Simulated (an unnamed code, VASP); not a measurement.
# Mg8H in VASP and in the unnamed code

The input INCAR:

```
SYSTEM = Mg8H
PREC = Accurate ; ENCUT = 600
EDIFF = 1E-6 ; ISMEAR = 0
SIGMA = 0.1 ; LREAL = .False.
LASPH = .True. ; NELM = 60
ALGO = Normal ; ISIF = 3
LWAVE = .False. ; LCHARG = .False.
GGA = PE ; IBRION = 2
NSW = 90 ; EDIFFG = -0.0325
```

Contents of KPOINTS:

```
Automatic mesh
0
Gamma
  4 4 4
  0 0 0
```

The input POSCAR:

```
Mg8H
1.0
   -3.6145662947      3.6145662947      3.5136802483
    3.6145662947     -3.6145662947      3.5136802483
    3.6145662947      3.6145662947     -3.5136802483
Mg H
8 1
Direct
    0.0000000000      0.0000000000      0.0000000000
    0.0000000000      0.0000000000      0.5000000000
    0.0000000000      0.5000000000      0.0000000000
    0.0000000000      0.5000000000      0.5000000000
    0.5000000000      0.0000000000      0.0000000000
    0.5000000000      0.0000000000      0.5000000000
    0.5000000000      0.5000000000      0.0000000000
    0.5000000000      0.5000000000      0.5000000000
    0.1250000000      0.2500000000      0.3750000000
```

Input for the unnamed code:

```yaml
crystal:
  lattice:
    - [-3.6145662947, 3.6145662947, 3.5136802483]
    - [3.6145662947, -3.6145662947, 3.5136802483]
    - [3.6145662947, 3.6145662947, -3.5136802483]
  atoms:
    - { symbol: Mg, position: [0.0, 0.0, 0.0] }
    - { symbol: Mg, position: [0.0, 0.0, 0.5] }
    - { symbol: Mg, position: [0.0, 0.5, 0.0] }
    - { symbol: Mg, position: [0.0, 0.5, 0.5] }
    - { symbol: Mg, position: [0.5, 0.0, 0.0] }
    - { symbol: Mg, position: [0.5, 0.0, 0.5] }
    - { symbol: Mg, position: [0.5, 0.5, 0.0] }
    - { symbol: Mg, position: [0.5, 0.5, 0.5] }
    - { symbol: H, position: [0.125, 0.25, 0.375] }
basis:
  ecutwfc: 420
kpoints:
  mp_grid: { grid: [4, 4, 4] }
hamiltonian:
  xc: pbe
scf:
  occupations: { method: gaussian, width: 0.1 }
output:
  forces: true
  stress: true
  eigenvalues: true
relax:
  adjacent_minimum: "off"
  f_tol: 0.0325
  max_steps: 70
  cell: { stress_tol: 0.24 }
```

Alike in both runs: task relaxation of cell and atoms; functional PBE; k mesh 4 × 4 × 4; occupations gaussian, width 0.1 eV; no spin polarisation.

```csv
,VASP,unnamed code
version,VASP 6.6.1,unnamed code
potentials or method,"VASP PAW PBE potentials, release 64 (Mg, H), cutoff 600 eV","scalar-relativistic, plane waves, PAW"
valence electrons in the cell,17,81
```

The unnamed code gave:

| Quantity | Value |
| --- | --- |
| gap on the k mesh at the Fermi level, each at its own relaxed structure (eV) | none |
| relaxed volume (Å³/atom) | 20.92 |
| relaxed cell length with the largest relative difference (Å) | 6.288 |

Question: Which values does VASP return?

Answer: gap on the k mesh at the Fermi level, each at its own relaxed structure (eV): none; relaxed volume (Å³/atom): 20.76; relaxed cell length with the largest relative difference (Å): 6.273.

A gap of «none» marks a metal or a gap that the smearing closes. VASP's potentials hold 17 valence electrons a cell and the unnamed code's 81, so a difference there can come from the potentials and not from the codes.

Noted on VASP's run: too few bands were computed for a metal, which may touch its energy and stress.

Run times:

|  | VASP | unnamed code |
| --- | --- | --- |
| wall time | not given | 57 s |
| run on | 1 core | 2 threads |
| processor | Intel Xeon 6975P-C (Granite Rapids) | Arm Neoverse V1 |
| launch command | `mpirun -np 1 vasp_std > vasp.out` | `dft run input.yaml --threads 2 --pin off --max-ram 5120MiB --backend cpu --events-out ev --progress --plain --runs-dir out` |

Each time is that of a single run on a shared host, so it is rough. The unnamed code's time covers its whole relaxation, of 9 steps. The unnamed code was a development build. These times show the scale of the cost.

A closer look at the VASP input:

There is a warning in the output of the VASP run above:

```
Your highest band is occupied at some k-points! Unless you are
performing a calculation for an insulator or semiconductor, without
unoccupied bands, you have included TOO FEW BANDS!! Please increase
the parameter NBANDS in file INCAR to ensure that the highest band
is unoccupied at all k-points. It is always recommended to include
a few unoccupied bands to accelerate the convergence of
molecular-dynamics runs (even for insulators or semiconductors),
since the presence of unoccupied bands improves wavefunction
prediction and helps to suppress 'band-crossings'.
```

With 13 bands the highest one wasn't always empty. A run without an empty band can't tell whether further states should be occupied, and if they should, its results are off.

The run was repeated with this line in the INCAR, and nothing else changed:

```
NBANDS = 19
```

The warning no longer appears.

|  | first run | second run |
| --- | --- | --- |
| relaxed volume per atom (Å³) | 20.76 | 20.82 |
| relaxed length of the first cell vector (Å) | 6.273 | 6.279 |

Here the values hardly move, which could only be known by checking.

Both runs used VASP 6.6.1, the later one in a build with local bug fixes.
